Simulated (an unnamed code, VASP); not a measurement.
## Si3As in VASP and in the unnamed code

File INCAR:

```
PREC = Accurate
ENCUT = 600
EDIFF = 1E-6
ISMEAR = 0
SIGMA = 0.1
LREAL = False
LASPH = True
NELM = 100
ALGO = Fast
ISIF = 3
LWAVE = False
LCHARG = False
GGA = PE
IBRION = 2
NSW = 100
EDIFFG = -0.01
```

The input KPOINTS:

```
regular mesh
0
Gamma
  12 12 12
```

POSCAR

```
Si3As
1.0
    0.0000000000      3.1815911343      3.1815911343
    3.1815911343      0.0000000000      3.1815911343
    3.1815911343      3.1815911343      0.0000000000
Si As
3 1
Direct
    0.2500000000      0.2500000000      0.2500000000
    0.5000000000      0.5000000000      0.5000000000
    0.7500000000      0.7500000000      0.7500000000
    0.0000000000      0.0000000000      0.0000000000
```

Input for the unnamed code:

```yaml
crystal:
  lattice:
    - [0.0, 3.1815911343, 3.1815911343]
    - [3.1815911343, 0.0, 3.1815911343]
    - [3.1815911343, 3.1815911343, 0.0]
  atoms:
    - { symbol: Si, position: [0.25, 0.25, 0.25] }
    - { symbol: Si, position: [0.5, 0.5, 0.5] }
    - { symbol: Si, position: [0.75, 0.75, 0.75] }
    - { symbol: As, position: [0.0, 0.0, 0.0] }
basis:
  ecutwfc: 420
kpoints:
  mp_grid: { grid: [12, 12, 12] }
hamiltonian:
  xc: pbe
scf:
  occupations: { method: gaussian, width: 0.1 }
output:
  forces: true
  stress: true
  eigenvalues: true
relax:
  adjacent_minimum: "off"
  f_tol: 0.01
  max_steps: 80
  cell: { stress_tol: 0.05 }
```

Alike in both runs: task relaxation of cell and atoms; functional PBE; k mesh 12 × 12 × 12; occupations gaussian, width 0.1 eV; no spin polarisation.

```csv
,VASP,unnamed code
version,VASP 6.6.1,unnamed code
potentials or method,"VASP PAW PBE potentials, release 64 (Si, As)","scalar-relativistic, plane waves, PAW"
plane-wave cutoff (eV),600,420
valence electrons in the cell,17,27
```

|  | VASP | unnamed code | unnamed code less VASP |
| --- | --- | --- | --- |
| gap on the k mesh at the Fermi level, each at its own relaxed structure (eV) | none | none | - |
| relaxed volume (Å³/atom) | 15.88 | 15.87 | -0.008 |
| relaxed length of the cell vector where the two differ most in proportion (Å) | 4.479 | 4.478 | -0.0007 |

A gap of «none» marks a metal or a gap that the smearing closes. VASP's potentials hold 17 valence electrons a cell and the unnamed code's 27, so a difference there can come from the potentials and not from the codes.

Noted on VASP's run: too few bands were computed for a metal, which may touch its energy and stress.

Run times:

|  | VASP | unnamed code |
| --- | --- | --- |
| wall time | not given | 8.1 s |
| run on | 1 core | 1 thread |
| processor | virtual AMD Turin | AMD EPYC 9R45 (Zen 5) |
| launch command | `mpirun -np 1 vasp_std > vasp.out` | `dft run input.yaml --threads 1 --pin off --max-ram 2560MiB --backend cpu --events-out ev --progress --plain --runs-dir out` |

Each time is that of a single run on a host shared with other jobs, which can slow it. The unnamed code's time covers its whole relaxation, of 4 steps. The unnamed code was a development build.

A closer look at the VASP input:

There is a warning in the output of the VASP run above:

```
Your highest band is occupied at some k-points! Unless you are
performing a calculation for an insulator or semiconductor, without
unoccupied bands, you have included TOO FEW BANDS!! Please increase
the parameter NBANDS in file INCAR to ensure that the highest band
is unoccupied at all k-points. It is always recommended to include
a few unoccupied bands to accelerate the convergence of
molecular-dynamics runs (even for insulators or semiconductors),
since the presence of unoccupied bands improves wavefunction
prediction and helps to suppress 'band-crossings'.
```

With 12 bands the highest one wasn't always empty. A run without an empty band can't tell whether further states should be occupied, and if they should, its results are off.

The run was repeated with this line in the INCAR, and nothing else changed:

```
NBANDS = 18
```

The warning no longer appears.

|  | first run | second run |
| --- | --- | --- |
| relaxed volume per atom (Å³) | 15.88 | 15.88 |
| relaxed length of the first cell vector (Å) | 4.479 | 4.479 |

Here the values hardly move, which could only be known by checking.

Both runs used VASP 6.6.1, the later one in a build with local bug fixes.
